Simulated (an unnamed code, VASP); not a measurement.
Two plane-wave programs on MgSi2N2

```xyz
5
Lattice="3.0374 1.7537 3.4770 -3.0374 1.7537 3.4770 0.0000 -3.5073 3.4770" Properties=species:S:1:pos:R:3 pbc="T T T"
Mg    0.0000    0.0000    0.0000
Si    0.0000    0.0000    6.8907
Si    0.0000    0.0000    3.5403
N     0.0000    0.0000    1.9493
N     0.0000    0.0000    8.4818
```

Alike in both runs: functional PBE; k mesh 6 × 6 × 6; occupations gaussian, width 0.02 eV; no spin polarisation.

The unnamed code relaxed the structure, and its values are those at the end. VASP's run is a single point on that final structure, the one shown.

|  | VASP | unnamed code |
| --- | --- | --- |
| version | VASP 6.6.1 | unnamed code |
| potentials or method | VASP PAW PBE potentials, release 64 (Mg_sv, Si, N), cutoff 600 eV | scalar-relativistic, plane waves, PAW |
| valence electrons in the cell | 28 | 28 |

```csv
,VASP,unnamed code,unnamed code less VASP
gap on the k mesh at the Fermi level (eV),1.84,1.82,-0.017
least direct gap on the mesh (eV),1.89,1.88,-0.009
rms of the force components (eV/Å),0.030,0.000,-0.0295
```

Noted on VASP's run: the cutoff is short for stress, so the pressure is rough.

A closer look at the VASP input:

There is a fault in the input of the VASP run above. ENCUT = 600 eV leaves little margin over the default cutoff (ENMAX) of the Mg_sv potential. An incomplete basis shows most in the stress, where it acts as a false pressure (Pulay stress), and so also in a relaxed cell. The usual choice for stresses is about 1.3 times the largest ENMAX.

The run was repeated with this line in the INCAR, and nothing else changed:

```
ENCUT = 650
```

|  | first run | second run |
| --- | --- | --- |
| pressure (GPa) | 0.05 | -0.03 |
| gap on the k mesh (eV) | 1.84 | 1.84 |
| largest force on an atom (eV/Å) | 0.071 | 0.072 |

Here the changes are small in absolute terms, which could only be known by checking.

Both runs used VASP 6.6.1, the later one in a build with local bug fixes that don't change this comparison.

The programs were launched with these commands:

- VASP: `mpirun -np 1 vasp_std > vasp.out`
- unnamed code: `dft run input.yaml --threads 1 --pin off --max-ram 2560MiB --backend cpu --events-out ev --progress --plain --runs-dir out`
